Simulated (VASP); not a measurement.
# ZnSnN2 (P1) in VASP: relaxation of cell and atoms with PBE

Aim: the relaxation of cell and atoms of ZnSnN2 with PBE.

All numbers are computed with VASP 6.6.1; they aren't measurements. Logs are shortened: lines on timing, memory, paths and dates and some standing lists are left out, and cuts for length are marked.

## 1. The crystal as given

The typed cell holds 8 atoms: a = 3.392 Å, b = 5.849 Å, c = 5.411 Å, α = 89.59°, β = 87.04°, γ = 90.81°.

The cell was built by a generator and needn't be a form met in nature.

## 2. Relaxation of cell and atoms, PBE

File INCAR:

```
ALGO = Fast ; EDIFF = 1E-5
EDIFFG = -0.03 ; ENCUT = 520
GGA = PE ; IBRION = 2
ISIF = 3 ; ISMEAR = 0
ISYM = 0 ; KPAR = 2
LASPH = T ; LCHARG = F
LREAL = Auto ; LWAVE = F
NELM = 80 ; NSW = 110
PREC = Normal ; SIGMA = 0.15
```

File KPOINTS:

```
k-points
0
Gamma
  7 4 4
```

File POSCAR:

```
ZnSnN2
1.0
    3.3909342900     -0.0240515900      0.0867072200
   -0.0415660100      5.8490196700      0.0212284400
    0.1409415800      0.0199667500      5.4090118400
Zn Sn N
2 2 4
Direct
    0.9987990500      0.1683228500      0.5268724000
    0.9528976800      0.8704893800      0.0111350100
    0.4841351400      0.2901121100      0.9887815300
    0.5064305800      0.6753449900      0.4890756400
    0.0042870600      0.1836834200      0.9050291500
    0.4611873500      0.3183294400      0.3789492100
    0.5386169500      0.6673772500      0.8774735500
    0.0068367800      0.8166717300      0.3582374500
```

Potentials or basis: VASP PAW PBE potentials, release 64 (Zn, Sn_d, N).

Command:

```
$ cat potpaw_PBE.64/Zn/POTCAR potpaw_PBE.64/Sn_d/POTCAR potpaw_PBE.64/N/POTCAR > POTCAR
$ mpirun -np 2 vasp_std > vasp.out
```

OUTCAR:

```text
EDIFF = 1E-5
   EDIFFG = -0.03
   ENCUT = 520
   GGA = PE
   IBRION = 2
   ISIF = 3
   ISMEAR = 0
   ISYM = 0
   LASPH = T
   LREAL = Auto
   NELM = 80
   NSW = 110
   PREC = Normal

 ion  position               nearest neighbor table
   1  0.999  0.168  0.527-   6 1.92   5 2.05   6 2.22   8 2.26   3 3.07   3 3.14   4 3.32   3 3.34
                             4 3.38
   2  0.953  0.870  0.011-   5 1.92   8 1.92   7 1.99   7 2.41   3 2.95   3 3.02   4 3.13
   3  0.484  0.290  0.989-   5 1.81   5 1.91   6 2.12   7 2.29   2 2.95   2 3.02   1 3.07   1 3.14
                             1 3.34   4 3.50   4 3.54
   4  0.506  0.675  0.489-   8 1.97   8 2.05   7 2.11   6 2.18   2 3.13   1 3.32   1 3.38   3 3.50
                             3 3.54
   5  0.004  0.184  0.905-   3 1.81   3 1.91   2 1.92   1 2.05
   6  0.461  0.318  0.379-   1 1.92   3 2.12   4 2.18   1 2.22
   7  0.539  0.667  0.877-   2 1.99   4 2.11   3 2.29   2 2.41
   8  0.007  0.817  0.358-   2 1.92   4 1.97   4 2.05   1 2.26

IMPORTANT INFORMATION: All symmetrisations will be switched off!
NOSYMM: (Re-)initialisation of all symmetry stuff for point group C_1.

----------------------------------------------------------------------------------------

                                     Primitive cell

  volume of cell :     107.2019

  direct lattice vectors                    reciprocal lattice vectors
     3.390934290 -0.024051590  0.086707220     0.295115879  0.002125176 -0.007697622
    -0.041566010  5.849019670  0.021228440     0.001229704  0.170979967 -0.000663195
     0.140941580  0.019966750  5.409011840    -0.004735575 -0.000705102  0.185002649

  length of vectors
     3.392127943  5.849205885  5.410884612     0.295223901  0.170985676  0.185064591

  position of ions in fractional coordinates (direct lattice)
     0.998799050  0.168322850  0.526872400
     0.952897680  0.870489380  0.011135010
     0.484135140  0.290112110  0.988781530
     0.506430580  0.675344990  0.489075640
     0.004287060  0.183683420  0.905029150
     0.461187350  0.318329440  0.378949210
     0.538616950  0.667377250  0.877473550
     0.006836780  0.816671730  0.358237450

  ion indices of the primitive-cell ions
   primitive index   ion index
                 1           1
                 2           2
                 3           3
                 4           4
                 5           5
                 6           6
                 7           7
                 8           8

----------------------------------------------------------------------------------------

 KPOINTS: k-points

Automatic generation of k-mesh.
 Grid dimensions read from file:
 generate k-points for:    7    4    4

 Generating k-lattice:

  Cartesian coordinates                     Fractional coordinates (reciprocal lattice)
     0.042159411  0.000303597 -0.001099660     0.142857143  0.000000000 -0.000000000
     0.000307426  0.042744992 -0.000165799     0.000000000  0.250000000 -0.000000000
    -0.001183894 -0.000176276  0.046250662    -0.000000000  0.000000000  0.250000000

  Length of vectors
     0.042174843  0.042746419  0.046266148

  Shift w.r.t. Gamma in fractional coordinates (k-lattice)
     0.000000000  0.000000000  0.000000000

 Subroutine IBZKPT returns following result:
 ===========================================

 Found     58 irreducible k-points:

 Following reciprocal coordinates:
            Coordinates               Weight
  0.000000  0.000000  0.000000      1.000000
  0.142857 -0.000000  0.000000      2.000000
  0.285714 -0.000000 -0.000000      2.000000
  0.428571 -0.000000 -0.000000      2.000000
 -0.000000  0.250000 -0.000000      2.000000
  0.142857  0.250000  0.000000      2.000000
[... 16 lines left out ...]
  0.000000  0.250000  0.250000      2.000000
  0.142857  0.250000  0.250000      2.000000
 [... further k-points ...]
   k-points           NKPTS =     58   k-points in BZ     NKDIM =     58   number of bands    NBANDS=     43
   number of dos      NEDOS =    301   number of ions     NIONS =      8
   total plane-waves  NPLWV =  21600
   dimension x,y,z NGX =    20 NGY =   36 NGZ =   30
   dimension x,y,z NGXF=    40 NGYF=   72 NGZF=   60
   ions per type =               2   2   4
   NGX,Y,Z   is equivalent  to a cutoff of   9.80, 10.23,  9.22 a.u.
   NGXF,Y,Z  is equivalent  to a cutoff of  19.60, 20.46, 18.43 a.u.
 SYSTEM =  unknown system
   PREC   = normal    normal or accurate (medium, high low for compatibility)
   ISTART =      0    job   : 0-new  1-cont  2-samecut
   ICHARG =      2    charge: 1-file 2-atom 10-const
   ISPIN  =      1    spin polarized calculation?
   LNONCOLLINEAR =      F non collinear calculations
   LSORBIT =      F    spin-orbit coupling
   LASPH  =      T    aspherical Exc in radial PAW
   ENCUT  =  520.0 eV  38.22 Ry    6.18 a.u.   6.31 10.88 10.06*2*pi/ulx,y,z
   NELM   =     80;   NELMIN=  2; NELMDL= -5     # of ELM steps
   EDIFF  = 0.1E-04   stopping-criterion for ELM
   LREAL  =      T    real-space projection
   EDIFFG = -.3E-01   stopping-criterion for IOM
   NSW    =    110    number of steps for IOM
   IBRION =      2    ionic relax: 0-MD 1-quasi-New 2-CG
   NFREE  =      1    steps in history (QN), initial steepest desc. (CG)
   ISIF   =      3    stress and relaxation
   ISYM   =      0    0-nonsym 1-usesym 2-fastsym
   POTIM  = 0.5000    time-step for ionic-motion
   TEBEG  =    0.0;   TEEND  =   0.0 temperature during run
   PSTRESS=    0.0 pullay stress
   NELECT =      72.0000    total number of electrons
   NUPDOWN=      -1.0000    fix difference up-down
   EMIN   =  10.00;   EMAX   =-10.00  energy-range for DOS
   EFERMI =   0.00;   METHOD = LEGACY
   ISMEAR =     0;   SIGMA  =   0.15  broadening in eV -4-tet -1-fermi 0-gaus
   EFERMI_NEDOS =   21; number of points for ismear=-14 and -15
   IALGO  =     68    algorithm
   IMIX   =      4    mixing-type and parameters
     AMIX     =   0.40;   BMIX     =  1.00
     AMIX_MAG =   1.60;   BMIX_MAG =  1.00
  volume/ion in A,a.u.               =      13.40        90.43
  Fermi-wavevector in a.u.,A,eV,Ry     =   1.433677  2.709258 27.965837  2.055431
  Thomas-Fermi vector in A             =   2.553169
   LORBIT       =      0    0 simple, 1 ext, 2 COOP (PROOUT), +10 PAW based schemes
   GGA     = PE    functional components
   LHFCALC =     F    Hartree Fock is set to
   AEXX    =    0.0000 exact exchange contribution
   IVDW    =     0    specifies the selected vdW correction
   LEPSILON=     F    determine dielectric tensor
   LRPA    =     F    only Hartree local field effects (RPA)
 conjugate gradient relaxation of ions
 non-spin polarized calculation
 RMM-DIIS sequential band-by-band and
 Gauss-broadening in eV      SIGMA  =   0.15
  energy-cutoff  :      520.00
  volume of cell :      107.20
 maximum number of plane-waves:      2906
   NGX = 13   NGY = 21   NGZ = 21

--------------------------------------- Ionic step        1  -------------------------------------------

 number of electron      72.0000070 magnetization

 Free energy of the ion-electron system (eV)
  ---------------------------------------------------
  ext. energy  EPLUGINS =         0.00000000
  ---------------------------------------------------
  free energy    TOTEN  =       -40.40892636 eV

  energy without entropy =      -40.40591663  energy(sigma->0) =      -40.40742149

------------------------ aborting loop because EDIFF is reached ----------------------------------------

  FORCE on cell =-STRESS in cart. coord.  units (eV):
  Direction    XX          YY          ZZ          XY          YZ          ZX
  --------------------------------------------------------------------------------------
  -------------------------------------------------------------------------------------
  Total       17.6656959      1.7624143      4.6321744      3.6482157     -0.9093583     -1.4093509
  in kB      264.0211483     26.3400130     69.2297669     54.5240955    -13.5907368    -21.0633333
  external PRESSURE =     119.8636427 kB  Pullay stress =       0.0000000 kB
[... 107 lines left out ...]
  FREE ENERGIE OF THE ION-ELECTRON SYSTEM (eV)
  ---------------------------------------------------
  free  energy   TOTEN  =       -42.1059476090 eV

  energy  without entropy=      -42.1029538275  energy(sigma->0) =      -42.10445072

[... ionic steps 4 to 20 ...]

--------------------------------------- Ionic step       21  -------------------------------------------

 number of electron      72.0000021 magnetization

------------------------ aborting loop because EDIFF is reached ----------------------------------------

  FORCE on cell =-STRESS in cart. coord.  units (eV):
  Direction    XX          YY          ZZ          XY          YZ          ZX
  --------------------------------------------------------------------------------------
  -------------------------------------------------------------------------------------
  Total       -0.0110399     -0.0913628     -0.0561778     -0.0081749      0.0029801      0.0307097
  in kB       -0.1589008     -1.3150153     -0.8085859     -0.1176637      0.0428932      0.4420145
  external PRESSURE =      -0.7608340 kB  Pullay stress =       0.0000000 kB
[... 69 lines left out ...]
  energy  without entropy=      -42.8558894334  energy(sigma->0) =      -42.85729685

--------------------------------------- Ionic step       23  -------------------------------------------

 number of electron      72.0000011 magnetization

 Free energy of the ion-electron system (eV)
  ---------------------------------------------------
  ext. energy  EPLUGINS =         0.00000000
  ---------------------------------------------------
  free energy    TOTEN  =       -42.85895282 eV

  energy without entropy =      -42.85614835  energy(sigma->0) =      -42.85755058

 E-fermi :   5.1680     XC(G=0): -10.9083

 val. band max:        5.1354591143   @ k =   0.0000   0.0000   0.0000
 cond. band min:       6.3670295888   @ k =  -0.0000   0.2500  -0.0000
 fundamental gap:      1.2315704745
 Fermi energy:         5.1680341051

 k-point     1 :       0.0000    0.0000    0.0000
  band No.  band energies     occupation
      1     -15.9755      2.00000
      2     -15.9384      2.00000
      3     -15.8850      2.00000
      4     -15.7465      2.00000
      5     -15.7462      2.00000
      6     -15.7434      2.00000
[... 1093 lines left out ...]
     42      11.7960      0.00000
     43      12.1715      0.00000

 [... further k-points ...]

------------------------ aborting loop because EDIFF is reached ----------------------------------------

  FORCE on cell =-STRESS in cart. coord.  units (eV):
  Direction    XX          YY          ZZ          XY          YZ          ZX
  --------------------------------------------------------------------------------------
  -------------------------------------------------------------------------------------
  Total       -0.0837664     -0.0143688     -0.0523307     -0.0282832      0.0044644     -0.0085733
  in kB       -1.2060954     -0.2068874     -0.7534749     -0.4072302      0.0642800     -0.1234406
  external PRESSURE =      -0.7221526 kB  Pullay stress =       0.0000000 kB
[... 23 lines left out ...]
  FREE ENERGIE OF THE ION-ELECTRON SYSTEM (eV)
  ---------------------------------------------------
  free  energy   TOTEN  =       -42.8589528205 eV

  energy  without entropy=      -42.8561483478  energy(sigma->0) =      -42.85755058

 reached required accuracy - stopping structural energy minimisation
```

Run time: 6.8 min. Hardware: 2 MPI ranks of Intel Xeon 6975P-C (Granite Rapids), shared host; peak memory 0.27 GiB.

What came out:

```
Free energy                            : -42.8590 eV
Relaxed volume                         : 13.91 Å³/atom
Relaxed cell                           : a = 3.410 Å, b = 5.890 Å, c = 5.540 Å, α = 89.98°, β = 89.96°, γ = 89.99°
Space group after relaxing (to 0.05 Å) : Pmc2_1 (No. 26)
Energy gained by relaxing              : 306.3 meV/atom
Ionic steps                            : 23
Pressure after relaxing                : -0.1 GPa
Largest force after relaxing           : 0.026 eV/Å
Band gap on the k mesh                 : none (metal or under the smearing width)
```

Forces in eV/Å, atoms in the order of the input:
```
Zn   0.011  0.010  0.007
Zn  -0.014 -0.015  0.003
Sn  -0.009 -0.019 -0.001
Sn  -0.006  0.025 -0.003
N    0.020 -0.011  0.001
N   -0.004  0.007 -0.006
N    0.002 -0.003 -0.003
N    0.002  0.007  0.002
```

Stress tensor (GPa, compression positive):
```
-0.12 -0.04 -0.01
-0.04 -0.02  0.01
-0.01  0.01 -0.08
```

Step by step:
| step | energy change (eV) | largest force (eV/Å) | pressure (GPa) | volume (Å³) |
| --- | --- | --- | --- | --- |
| 1 | 0.0000 | 7.7445 | 11.99 | 107.20 |
| 2 | -1.0694 | 2.0949 | -7.30 | 123.17 |
| 3 | -1.6970 | 2.4621 | -2.95 | 115.68 |
| 4 | -2.1603 | 1.4609 | -1.98 | 113.89 |
| 5 | -2.1619 | 1.2411 | -2.12 | 114.00 |
| 6 | -2.3508 | 0.7498 | 1.06 | 110.81 |
| 7 | -2.3508 | 0.7515 | 1.17 | 110.78 |
| 8 | -2.4145 | 0.4333 | 0.15 | 111.35 |
| 9 | -2.4152 | 0.4073 | -0.05 | 111.41 |
| 10 | -2.4363 | 0.2405 | -0.21 | 111.52 |
| 11 | -2.4365 | 0.2539 | -0.31 | 111.52 |
| 12 | -2.4420 | 0.1282 | 0.07 | 111.14 |
| 13 | -2.4423 | 0.1630 | 0.44 | 111.00 |
| 14 | -2.4458 | 0.1011 | 0.07 | 111.34 |
| 15 | -2.4460 | 0.1081 | -0.23 | 111.47 |
| 16 | -2.4481 | 0.0705 | -0.02 | 111.32 |
| 17 | -2.4481 | 0.0719 | -0.11 | 111.31 |
| 18 | -2.4492 | 0.0318 | 0.36 | 111.11 |
| 19 | -2.4492 | 0.0325 | 0.19 | 111.11 |
| 20 | -2.4498 | 0.0397 | -0.24 | 111.33 |
| 21 | -2.4498 | 0.0389 | -0.08 | 111.31 |
| 22 | -2.4498 | 0.0393 | -0.07 | 111.32 |
| 23 | -2.4500 | 0.0262 | -0.07 | 111.28 |

Final structure:
```
Zn Sn N
1.0
     3.41008   -0.00004   -0.00087
     0.00082    5.88981    0.00036
     0.00568    0.00129    5.54030
Zn Sn N
2 2 4
Direct
  0.99299 0.16540 0.50280
  0.99502 0.83218 0.00276
  0.49360 0.32833 0.00452
  0.49509 0.66917 0.50446
  0.99333 0.16110 0.87751
  0.49355 0.33153 0.38305
  0.49464 0.66601 0.88298
  0.99497 0.83661 0.37748
```

The «fundamental gap» in VASP's log is the distance between the sampled levels on either side of the Fermi energy, which even a metal has on a finite mesh.

Follow-up:

The output of the VASP run above holds a warning:

```
You have a (more or less) 'small supercell' and for smaller cells
it is recommended to use the reciprocal-space projection scheme!
The real-space optimization is not efficient for small cells and it
is also less accurate ...
Therefore, set LREAL=.FALSE. in the INCAR file.
```

LREAL = Auto evaluates the projectors on a real-space grid. That approximation is meant to save time in large cells, and LREAL = .FALSE. avoids its error.

So the calculation was run again with this line in the INCAR, all else as before:

```
LREAL = .FALSE.
```

The warning no longer appears.

|  | first run | second run |
| --- | --- | --- |
| energy per atom, σ → 0 (eV) | -5.3572 | -5.3569 |
| relaxed volume per atom (Å³) | 13.91 | 13.91 |
| relaxed length of the first cell vector (Å) | 3.410 | 3.409 |
| relaxed length of the second cell vector (Å) | 5.890 | 5.891 |
| relaxed length of the third cell vector (Å) | 5.540 | 5.541 |

Here the values hardly move, which could only be known by checking.

Both runs used VASP 6.6.1, the later one in a build with local bug fixes. The second took 18 min on one core of an Intel Xeon 6975P-C, on a shared host.
